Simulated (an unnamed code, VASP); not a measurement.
# GeS2 in two plane-wave programs

Wanted: the spread between two codes on one cell, functional and k mesh. The cell is taken from a series of runs on this material, whose earlier steps may have relaxed, scaled, displaced or heated it; both programs get it as it stands.

Calculated with the unnamed code; plane waves, with VASP 6.6.1 beside it; PBE.

## (1) Set-up

The cell holds 3 atoms: 1 Ge and 2 S. Its edges and angles: a = 3.384 Å, b = 3.333 Å, c = 30.000 Å, α = 90.0°, β = 90.0°, γ = 120.5°. Vacuum lies along c.

## (2) VASP: zone-centre phonons, PBE

Second derivatives magnify differences that forces hide, and they need a tight electronic threshold.

Lines of VASP's logs that name or quote its potential files are left out.

The input, INCAR:

```
SYSTEM = GeS2
PREC = Accurate
ENCUT = 500
EDIFF = 1E-08
NELM = 120
ISMEAR = 1
SIGMA = 0.2
LREAL = .FALSE.
ALGO = Normal
GGA = PE
NBANDS = 19
LORBIT = 11
LWAVE = .FALSE.
LCHARG = .FALSE.
ISIF = 2
LDIPOL = .TRUE.
IDIPOL = 3
DIPOL = 0.5 0.5 0.333
LVHAR = .TRUE.
IBRION = 8
LASPH = .TRUE.
GGA_COMPAT = .FALSE.
NELMDL = -8
KPAR = 2
```

The input, POSCAR:

```
GeS2
1.0
    3.3840616871      0.0000000000      0.0000000000
   -1.6920308435      2.8720697212      0.0000000000
    0.0000000000      0.0000000000     30.0000000000
Ge S
1 2
Direct
    0.3331652014      0.6663304027      0.3333333333
    0.6667507326      0.3335014653      0.3845767996
    0.6667507326      0.3335014653      0.2820898671
```

The input, KPOINTS:

```
Automatic mesh
0
Gamma
15 15 1
0 0 0
```

The projector-augmented-wave data sets are Ge_d and S (PBE family, release 64).

Started as:

```console
$ mpirun -np 2 vasp_std
```

Numbers of over 12 decimals in the logs are rounded to 6 here.

The log of the run:

```text
[banner, memory and clock lines left out]
running    2 mpi-ranks, on    1 nodes
 distrk:  each k-point on    1 cores,    2 groups
 distr:  one band on    1 cores,    1 groups

 POSCAR found type information on POSCAR GeS
 POSCAR found :  2 types and       3 ions
 LDA part: xc-table for (Slater+PW92), standard interpolation
 POSCAR, INCAR and KPOINTS ok, starting setup
 FFT: planning ... GRIDC
 FFT: planning ... GRID_SOFT
 FFT: planning ... GRID
 WAVECAR not read
 entering main loop
       N       E                     dE             d eps       ncg     rms          rms(c)
DAV:   1     0.195857111869E+03    0.19586E+03   -0.11023E+04  2638   0.125E+03
DAV:   2     0.148111126790E+02   -0.18105E+03   -0.17467E+03  3305   0.252E+02
DAV:   3    -0.117604143372E+02   -0.26572E+02   -0.26381E+02  3316   0.114E+02
DAV:   4    -0.126366464268E+02   -0.87623E+00   -0.87416E+00  3537   0.260E+01
DAV:   5    -0.126664557503E+02   -0.29809E-01   -0.29805E-01  3775   0.430E+00
DAV:   6    -0.126669286320E+02   -0.47288E-03   -0.47287E-03  3831   0.473E-01
DAV:   7    -0.126669479749E+02   -0.19343E-04   -0.19343E-04  3873   0.800E-02
DAV:   8    -0.126669491311E+02   -0.11563E-05   -0.11562E-05  3816   0.180E-02    0.904E+00
DAV:   9    -0.122714940261E+02    0.39546E+00   -0.95959E-01  3671   0.108E+01    0.635E+00
DAV:  10    -0.122500954366E+02    0.21399E-01   -0.35851E-01  2749   0.320E+00    0.812E-01
DAV:  11    -0.122425924447E+02    0.75030E-02   -0.44394E-02  2656   0.150E+00    0.573E-01
DAV:  12    -0.122424462213E+02    0.14622E-03   -0.34564E-03  3042   0.356E-01    0.223E-01
DAV:  13    -0.122424862081E+02   -0.39987E-04   -0.57458E-04  3768   0.191E-01    0.987E-02
DAV:  14    -0.122425362731E+02   -0.50065E-04   -0.13556E-04  2780   0.816E-02    0.191E-02
[...]
DAV:  22    -0.122426709473E+02   -0.19937E-05   -0.20022E-08  2515   0.772E-04    0.384E-04
DAV:  23    -0.122426714892E+02   -0.54188E-06   -0.50514E-09  2739   0.281E-04    0.207E-04
DAV:  24    -0.122426718922E+02   -0.40301E-06   -0.45716E-09  2553   0.346E-04    0.494E-05
DAV:  25    -0.122426720277E+02   -0.13551E-06   -0.27002E-10  2607   0.135E-04    0.303E-05
DAV:  26    -0.122426721700E+02   -0.14229E-06   -0.83828E-10  2527   0.121E-04    0.392E-05
DAV:  27    -0.122426722093E+02   -0.39316E-07    0.10218E-11  2477   0.902E-05    0.108E-05
DAV:  28    -0.122426722309E+02   -0.21580E-07    0.10050E-10  2445   0.572E-05    0.149E-05
DAV:  29    -0.122426722339E+02   -0.30391E-08    0.25082E-10  2200   0.345E-05
   1 F= -.12242672E+02 E0= -.12242160E+02  d E =-.153539E-02
 Linear response reoptimize wavefunctions to high precision
DAV:   1    -0.122426722354E+02   -0.15393E-08    0.25409E-10  2349   0.232E-05
DAV:   2    -0.122426722355E+02   -0.43656E-10    0.26276E-10  1676   0.140E-05
 Linear response DOF=           6
 Linear response progress:
  Degree of freedom:   1/  6
       N       E                     dE             d eps       ncg     rms          rms(c)
RMM:   1    -0.181693791943E+00   -0.18169E+00    0.71617E+00  4863   0.572E+01
RMM:   2    -0.187445447387E+00   -0.57517E-02   -0.98769E-03  7936   0.754E-01    0.839E-02
RMM:   3    -0.187372467963E+00    0.72979E-04   -0.57087E-04  8392   0.216E-01    0.526E-02
RMM:   4    -0.187046572990E+00    0.32589E-03   -0.81416E-05  8751   0.900E-02    0.378E-03
RMM:   5    -0.187056359806E+00   -0.97868E-05   -0.10370E-05  9176   0.313E-02    0.202E-03
RMM:   6    -0.187055552434E+00    0.80737E-06   -0.23128E-06  9460   0.130E-02    0.723E-04
RMM:   7    -0.187058418987E+00   -0.28666E-05   -0.42753E-07  9574   0.452E-03    0.257E-04
RMM:   8    -0.187059094776E+00   -0.67579E-06   -0.16879E-07  9838   0.177E-03    0.669E-05
RMM:   9    -0.187058861540E+00    0.23324E-06   -0.48344E-08  9569   0.755E-04    0.344E-05
RMM:  10    -0.187059001759E+00   -0.14022E-06   -0.90259E-08 10139   0.331E-04    0.132E-05
RMM:  11    -0.187059077806E+00   -0.76047E-07   -0.33197E-08  9984   0.159E-04    0.650E-06
RMM:  12    -0.187059170609E+00   -0.92804E-07   -0.19871E-08  9989   0.828E-05    0.136E-06
RMM:  13    -0.187059163622E+00    0.69877E-08   -0.12364E-08  9638   0.449E-05    0.153E-06
 first order change of Fermi-energy  -0.99033E-03
 force on displaced ion       1 direction 1 :  -3.910   0.013   0.000
 Linear response progress:
  Degree of freedom:   2/  6
       N       E                     dE             d eps       ncg     rms          rms(c)
RMM:   1    -0.181448071572E+00   -0.18145E+00    0.72022E+00  2756   0.572E+01
RMM:   2    -0.187166623775E+00   -0.57186E-02   -0.97661E-03  4474   0.751E-01    0.846E-02
RMM:   3    -0.187092539416E+00    0.74084E-04   -0.59171E-04  4774   0.217E-01    0.529E-02
RMM:   4    -0.186763366914E+00    0.32917E-03   -0.85013E-05  5012   0.893E-02    0.383E-03
RMM:   5    -0.186771248936E+00   -0.78820E-05   -0.12637E-05  5303   0.313E-02    0.203E-03
RMM:   6    -0.186771355626E+00   -0.10669E-06   -0.36973E-06  5455   0.129E-02    0.721E-04
RMM:   7    -0.186773889298E+00   -0.25337E-05   -0.96230E-07  5310   0.467E-03    0.297E-04
RMM:   8    -0.186775193086E+00   -0.13038E-05   -0.53266E-07  5372   0.201E-03    0.648E-05
RMM:   9    -0.186775027661E+00    0.16543E-06   -0.34863E-07  5558   0.880E-04    0.370E-05
RMM:  10    -0.186775123081E+00   -0.95420E-07   -0.19087E-07  5215   0.349E-04    0.106E-05
[...]
RMM:   6    -0.205510901290E+00   -0.30302E-04   -0.52003E-04  5504   0.780E-02    0.878E-02
RMM:   7    -0.205402729443E+00    0.10817E-03   -0.43603E-04  4913   0.764E-02    0.551E-02
RMM:   8    -0.205346243309E+00    0.56486E-04   -0.74264E-05  5311   0.358E-02    0.925E-03
RMM:   9    -0.205380372473E+00   -0.34129E-04   -0.19272E-05  5221   0.148E-02    0.702E-03
RMM:  10    -0.205399014852E+00   -0.18642E-04   -0.74810E-06  5084   0.930E-03    0.264E-03
RMM:  11    -0.205428092561E+00   -0.29078E-04   -0.76079E-06  5210   0.675E-03    0.138E-03
RMM:  12    -0.205435989180E+00   -0.78966E-05   -0.14613E-06  5337   0.340E-03    0.181E-03
RMM:  13    -0.205441220708E+00   -0.52315E-05   -0.42391E-07  5247   0.226E-03    0.395E-04
RMM:  14    -0.205440103374E+00    0.11173E-05   -0.36607E-07  5384   0.115E-03    0.595E-04
RMM:  15    -0.205437164536E+00    0.29388E-05   -0.30588E-07  5255   0.903E-04    0.305E-04
RMM:  16    -0.205435966097E+00    0.11984E-05   -0.22995E-08  5422   0.357E-04    0.194E-04
RMM:  17    -0.205434626846E+00    0.13393E-05   -0.16291E-07  5066   0.275E-04    0.180E-04
RMM:  18    -0.205434055471E+00    0.57138E-06    0.61069E-09  5327   0.112E-04    0.495E-05
RMM:  19    -0.205433806752E+00    0.24872E-06   -0.80854E-09  5189   0.771E-05    0.189E-05
RMM:  20    -0.205433735715E+00    0.71038E-07   -0.14736E-08  5200   0.527E-05    0.605E-06
RMM:  21    -0.205433732907E+00    0.28077E-08   -0.12145E-08  5424   0.263E-05    0.690E-06
 first order change of Fermi-energy   0.15905E+00
 force on displaced ion       1 direction 3 :  -0.000  -0.012  -1.744
 Linear response progress:
  Degree of freedom:   4/  6
       N       E                     dE             d eps       ncg     rms          rms(c)
RMM:   1    -0.100188309013E+00   -0.10019E+00   -0.36112E-02  9801   0.173E+00
RMM:   2    -0.964982014522E-01    0.36901E-02   -0.81827E-03  7642   0.526E-01    0.140E-01
RMM:   3    -0.970417558749E-01   -0.54355E-03   -0.47374E-04  8486   0.140E-01    0.645E-02
RMM:   4    -0.975222736731E-01   -0.48052E-03   -0.76978E-05  8835   0.526E-02    0.147E-02
RMM:   5    -0.976164889806E-01   -0.94215E-04   -0.44112E-06  9356   0.143E-02    0.597E-03
RMM:   6    -0.976079480848E-01    0.85409E-05   -0.66372E-07  8865   0.467E-03    0.209E-03
RMM:   7    -0.976235381354E-01   -0.15590E-04   -0.16747E-07  9225   0.184E-03    0.232E-04
RMM:   8    -0.976220285354E-01    0.15096E-05   -0.11078E-07  9171   0.404E-04    0.119E-04
RMM:   9    -0.976214425234E-01    0.58601E-06   -0.15637E-07  9311   0.135E-04    0.721E-05
RMM:  10    -0.976211066956E-01    0.33583E-06   -0.12954E-07  8658   0.115E-04    0.319E-05
RMM:  11    -0.976213736659E-01   -0.26697E-06   -0.19348E-07  9347   0.358E-05    0.122E-05
RMM:  12    -0.976214692977E-01   -0.95632E-07    0.18574E-08  8899   0.169E-05    0.385E-06
RMM:  13    -0.976214544651E-01    0.14833E-07   -0.89913E-10  8662   0.514E-06    0.885E-07
RMM:  14    -0.976214567508E-01   -0.22857E-08   -0.20317E-08  6831   0.223E-06    0.200E-07
 first order change of Fermi-energy  -0.25862E-04
 force on displaced ion       2 direction 1 :   1.175  -0.003   0.004
 Linear response progress:
  Degree of freedom:   5/  6
       N       E                     dE             d eps       ncg     rms          rms(c)
RMM:   1    -0.993882873486E-01   -0.99388E-01   -0.34528E-02  5520   0.172E+00
RMM:   3    -0.964570939514E-01   -0.54709E-03   -0.46319E-04  4787   0.140E-01    0.642E-02
RMM:   4    -0.969387265776E-01   -0.48163E-03   -0.75892E-05  5032   0.525E-02    0.150E-02
RMM:   5    -0.970148437631E-01   -0.76117E-04   -0.64510E-06  5229   0.149E-02    0.788E-03
RMM:   6    -0.970294360124E-01   -0.14592E-04   -0.14482E-06  4944   0.675E-03    0.340E-03
RMM:   7    -0.970260543246E-01    0.33817E-05   -0.19031E-07  5252   0.222E-03    0.152E-03
RMM:   8    -0.970364119849E-01   -0.10358E-04   -0.54919E-08  5003   0.104E-03    0.151E-04
RMM:   9    -0.970364768959E-01   -0.64911E-07   -0.72651E-09  5323   0.218E-04    0.837E-05
RMM:  10    -0.970360639175E-01    0.41298E-06   -0.14026E-08  4995   0.118E-04    0.276E-05
RMM:  11    -0.970363171346E-01   -0.25322E-06   -0.15411E-07  5376   0.386E-05    0.120E-05
RMM:  12    -0.970363557947E-01   -0.38660E-07    0.67188E-08  5113   0.267E-05    0.428E-06
RMM:  13    -0.970363589217E-01   -0.31271E-08    0.40683E-08  5322   0.964E-06    0.311E-06
 first order change of Fermi-energy   0.19900E-02
 force on displaced ion       2 direction 2 :   0.000   0.922  -0.060
 Linear response progress:
  Degree of freedom:   6/  6
       N       E                     dE             d eps       ncg     rms          rms(c)
RMM:   1    -0.175356546589E+00   -0.17536E+00   -0.90427E-02  5488   0.228E+00
RMM:   2    -0.143903108833E+00    0.31453E-01   -0.19752E-02  4992   0.740E-01    0.324E-01
RMM:   3    -0.142324200064E+00    0.15789E-02   -0.10426E-02  4983   0.356E-01    0.241E-01
RMM:   4    -0.139945117310E+00    0.23791E-02   -0.13960E-03  4751   0.170E-01    0.719E-02
RMM:   5    -0.140097049361E+00   -0.15193E-03   -0.11960E-04  5128   0.518E-02    0.333E-02
RMM:   6    -0.140292898567E+00   -0.19585E-03   -0.17696E-05  5165   0.194E-02    0.119E-02
RMM:   7    -0.140405096826E+00   -0.11220E-03   -0.43235E-06  4991   0.871E-03    0.414E-03
RMM:   8    -0.140486644091E+00   -0.81547E-04   -0.19006E-06  4982   0.465E-03    0.189E-03
RMM:   9    -0.140527034958E+00   -0.40391E-04   -0.10336E-06  5027   0.270E-03    0.108E-03
RMM:  10    -0.140571749289E+00   -0.44714E-04   -0.20612E-06  5125   0.300E-03    0.686E-04
RMM:  11    -0.140577247683E+00   -0.54984E-05   -0.54210E-08  4946   0.846E-04    0.374E-04
RMM:  12    -0.140582532689E+00   -0.52850E-05    0.53442E-09  5288   0.104E-03    0.183E-04
RMM:  13    -0.140582745440E+00   -0.21275E-06    0.13050E-07  5329   0.574E-04    0.101E-04
RMM:  14    -0.140581962153E+00    0.78329E-06   -0.21204E-07  5287   0.479E-04    0.620E-05
RMM:  15    -0.140580556446E+00    0.14057E-05   -0.14199E-07  5240   0.161E-04    0.274E-05
RMM:  16    -0.140578982931E+00    0.15735E-05    0.13978E-09  5175   0.148E-04    0.267E-05
RMM:  17    -0.140578469951E+00    0.51298E-06   -0.27365E-08  5163   0.593E-05    0.100E-05
RMM:  18    -0.140578134878E+00    0.33507E-06   -0.82249E-08  5096   0.617E-05    0.540E-06
RMM:  19    -0.140578130981E+00    0.38967E-08   -0.14190E-08  5025   0.233E-05    0.228E-06
 first order change of Fermi-energy   0.14790E+00
 force on displaced ion       2 direction 3 :  -0.000  -0.062 -13.570
 Linear response finished
```

Parts of OUTCAR (step 2):

```text
ion  position               nearest neighbor table
   1  0.333  0.666  0.333-   3 2.46   2 2.46   3 2.48   3 2.48   2 2.48   2 2.48
   2  0.667  0.334  0.385-   1 2.46   1 2.48   1 2.48
   3  0.667  0.334  0.282-   1 2.46   1 2.48   1 2.48

  LATTYP: Found a base centered orthorhombic cell.
 ALAT       =     3.3840616871
 B/A-ratio  =     1.6974097914
 C/A-ratio  =     8.8650866249

 Subroutine GETGRP returns: Found  4 space group operations
 (whereof  2 operations were pure point group operations)

The static configuration has the point symmetry C_1h.
 The point group associated with its full space group is C_2v.

 Found     64 irreducible k-points:

   k-points           NKPTS =     64   k-points in BZ     NKDIM =     64   number of bands    NBANDS=     19

   dimension x,y,z NGX =    28 NGY =   24 NGZ =  224
   dimension x,y,z NGXF=    56 NGYF=   48 NGZF=  448

   ENCUT  =  500.0 eV  36.75 Ry    6.06 a.u.   6.17  6.08 54.70*2*pi/ulx,y,z

   NELECT =      26.0000    total number of electrons

 k-points in reciprocal lattice and weights: Automatic mesh
   0.00000000  0.00000000  0.00000000       0.004
   0.06666667  0.00000000  0.00000000       0.018
   0.13333333 -0.00000000  0.00000000       0.018
   0.20000000 -0.00000000  0.00000000       0.018
   0.26666667 -0.00000000  0.00000000       0.018
   0.33333333  0.00000000  0.00000000       0.018
   0.40000000  0.00000000  0.00000000       0.018
   0.46666667  0.00000000  0.00000000       0.018
   0.00000000  0.06666667  0.00000000       0.009
[...]
0.00000000  0.46666667  0.00000000       0.009
   0.06666667  0.46666667  0.00000000       0.009

 dipolmoment           0.000000      0.000000      0.000000 electrons x Angstroem

 average (electrostatic) potential at core
       1 -83.5512       2 -95.0311       3 -95.0311

  Total        0.3343589      1.1358861     -0.0791516      0.0000000      0.0000000      0.0000000
  in kB        1.8372530      6.2415272     -0.4349264      0.0000000      0.0000000      0.0000000
  external PRESSURE =       2.5479513 kB  Pullay stress =       0.0000000 kB

  energy-cutoff  :      500.00
  volume of cell :      291.58
      direct lattice vectors                 reciprocal lattice vectors
     3.384061687  0.000000000  0.000000000     0.295502887  0.174090481  0.000000000
    -1.692030843  2.872069721  0.000000000     0.000000000  0.348180963  0.000000000
     0.000000000  0.000000000 30.000000000     0.000000000  0.000000000  0.033333333

 POSITION                                       TOTAL-FORCE (eV/Angst)
 -----------------------------------------------------------------------------------
      0.00000      1.91375     10.00000         0.000000      0.001791      0.000000
      1.69203      0.95784     11.53730        -0.000000     -0.000895     -0.015114
      1.69203      0.95784      8.46270        -0.000000     -0.000895      0.015114
 -----------------------------------------------------------------------------------
    total drift:                               -0.000029      0.000194      0.000060

 Eigenvectors and eigenvalues of the dynamical matrix
 ----------------------------------------------------

   1 f  =   10.662320 THz    66.993335 2PiTHz  355.656725 cm-1    44.095794 meV
             X         Y         Z           dx          dy          dz
      0.000000  1.913747 10.000000    -0.000000    0.000000   -0.399195
      1.692031  0.957839 11.537304     0.000000    0.000931    0.648322
      1.692031  0.957839  8.462696    -0.000000   -0.000931    0.648322

   2 f  =   10.659356 THz    66.974708 2PiTHz  355.557841 cm-1    44.083534 meV
             X         Y         Z           dx          dy          dz
      0.000000  1.913747 10.000000    -0.000000   -0.009607   -0.000000
      1.692031  0.957839 11.537304     0.000000    0.007036    0.707039
      1.692031  0.957839  8.462696     0.000000    0.007036   -0.707039

   3 f  =    5.562575 THz    34.950691 2PiTHz  185.547536 cm-1    23.004952 meV
             X         Y         Z           dx          dy          dz
      0.000000  1.913747 10.000000     0.000000    0.684389   -0.000000
      1.692031  0.957839 11.537304    -0.000000   -0.515471    0.009779
      1.692031  0.957839  8.462696    -0.000000   -0.515471   -0.009779

   4 f  =    5.276439 THz    33.152845 2PiTHz  176.003067 cm-1    21.821589 meV
             X         Y         Z           dx          dy          dz
      0.000000  1.913747 10.000000     0.687528   -0.000000   -0.000000
      1.692031  0.957839 11.537304    -0.513471    0.000000   -0.000000
      1.692031  0.957839  8.462696    -0.513471    0.000000    0.000000

   5 f/i=    0.003524 THz     0.022144 2PiTHz    0.117561 cm-1     0.014576 meV
             X         Y         Z           dx          dy          dz
      0.000000  1.913747 10.000000     0.000000   -0.729054   -0.000000
      1.692031  0.957839 11.537304     0.000000   -0.483984   -0.000137
      1.692031  0.957839  8.462696     0.000000   -0.483984    0.000137

   6 f/i=    0.019528 THz     0.122695 2PiTHz    0.651370 cm-1     0.080759 meV
             X         Y         Z           dx          dy          dz
      0.000000  1.913747 10.000000     0.726158    0.000000    0.000000
      1.692031  0.957839 11.537304     0.486156    0.000000    0.000000
      1.692031  0.957839  8.462696     0.486156    0.000000   -0.000000

   7 f/i=    3.816373 THz    23.978979 2PiTHz  127.300504 cm-1    15.783244 meV
             X         Y         Z           dx          dy          dz
      0.000000  1.913747 10.000000     0.000000   -0.000000   -0.916813
      1.692031  0.957839 11.537304    -0.000000    0.007222   -0.282268
      1.692031  0.957839  8.462696     0.000000   -0.007222   -0.282268

   8 f/i=    5.523501 THz    34.705179 2PiTHz  184.244154 cm-1    22.843353 meV
             X         Y         Z           dx          dy          dz
      0.000000  1.913747 10.000000     0.000000   -0.000000   -0.009890
      1.692031  0.957839 11.537304     0.000000   -0.707069   -0.002030
      1.692031  0.957839  8.462696    -0.000000    0.707069   -0.002030

   9 f/i=    5.708913 THz    35.870158 2PiTHz  190.428840 cm-1    23.610156 meV
             X         Y         Z           dx          dy          dz
      0.000000  1.913747 10.000000    -0.000000   -0.000000    0.000000
      1.692031  0.957839 11.537304     0.707107    0.000000    0.000000
      1.692031  0.957839  8.462696    -0.707107   -0.000000    0.000000

 ELASTIC MODULI CONTR FROM IONIC RELAXATION (kBar)
 Direction    XX          YY          ZZ          XY          YZ          ZX
 --------------------------------------------------------------------------------
 XX          -9.9846    -11.9252    -66.6932     -0.0000     -0.0000     -0.0000
 YY         -11.9252    -14.3208    -79.0368     -0.0000     -0.0000     -0.0000
 ZZ         -66.6932    -79.0368   -450.4088     -0.0000      0.0000     -0.0000
 XY          -0.0000     -0.0000     -0.0000     -0.2430      0.0000      0.0000
 YZ           0.0000     -0.0000      0.0000      0.0000     -0.0015     -0.0000
 ZX          -0.0000     -0.0000     -0.0000      0.0000     -0.0000      0.0000
 --------------------------------------------------------------------------------

 vacuum level on the upper side and lower side of the slab         2.204         2.204
```

Energies printed during the response cycles are not total energies of the cell.

## Correction: the dipole correction in a response run

The input of VASP's phonon run in step 2 combines linear response (IBRION = 8) with the dipole correction (LDIPOL). VASP doesn't warn of that, but in this version the combination can spoil the modes that move atoms along the normal. The modes show it: a free slab can be moved in any direction at no cost, so three of them must be zero, yet only two lie within 10 cm⁻¹ of zero.

The rerun leaves the dipole correction out. Changes to INCAR:

```diff
-LDIPOL = .TRUE.
-IDIPOL = 3
-DIPOL = 0.5 0.5 0.333
-LVHAR = .TRUE.
-KPAR = 2
+KPAR = 8
```

KPAR shares the k points among the ranks. Before and after:

| run | LDIPOL |
| --- | --- |
| first run | on |
| rerun | off |
| finite displacements | on |

The modes in cm⁻¹, with imaginary ones negative and each column sorted, so that a row need not be the same vibration throughout:

| no. | first run | rerun | finite displacements |
| --- | --- | --- | --- |
| 1 | -190.4 | -190.4 | -190.5 |
| 2 | -184.2 | -184.2 | -184.2 |
| 3 | -127.3 | -0.6 | -0.4 |
| 4 | -0.7 | -0.4 | -0.2 |
| 5 | -0.1 | -0.1 | -0.1 |
| 6 | 176.0 | 176.0 | 175.7 |
| 7 | 185.5 | 185.5 | 185.7 |
| 8 | 355.6 | 333.6 | 333.8 |
| 9 | 355.7 | 355.4 | 355.4 |

Finite displacements (IBRION = 6) are an independent check, and do work with the dipole correction. Row by row, the rerun and that check differ by at most 0.4 cm⁻¹. Differences are taken before rounding. The first run was on 2 MPI ranks of Intel Xeon 6975P-C (Granite Rapids), shared host. The new runs used another build of VASP 6.6.1, on 8 MPI ranks of AMD EPYC (Zen 3) in a virtual machine, shared host.

Row by row, the first run and the rerun differ most at no. 3 (-127.3 against -0.6 cm⁻¹) and no. 8 (355.6 against 333.6 cm⁻¹). The new values replace the first ones. The other numbers above are still those of the first settings.

(Continued in part 2 of 2.)

[Lines on the potential files, build, host, timing and source positions are cut from VASP's logs without a mark.]

[Logs are printed without paths, hosts, clocks, repeated set-up lines and the standing remarks that a program may print on its own settings, such as how far it seeks lower states.]

[Hosts, paths, dates, database ids (printed as entryN), source tags and the programs' standing remarks are cut or masked in the printed files.]

[VASP runs that did not converge can be left out without a line of their own.]
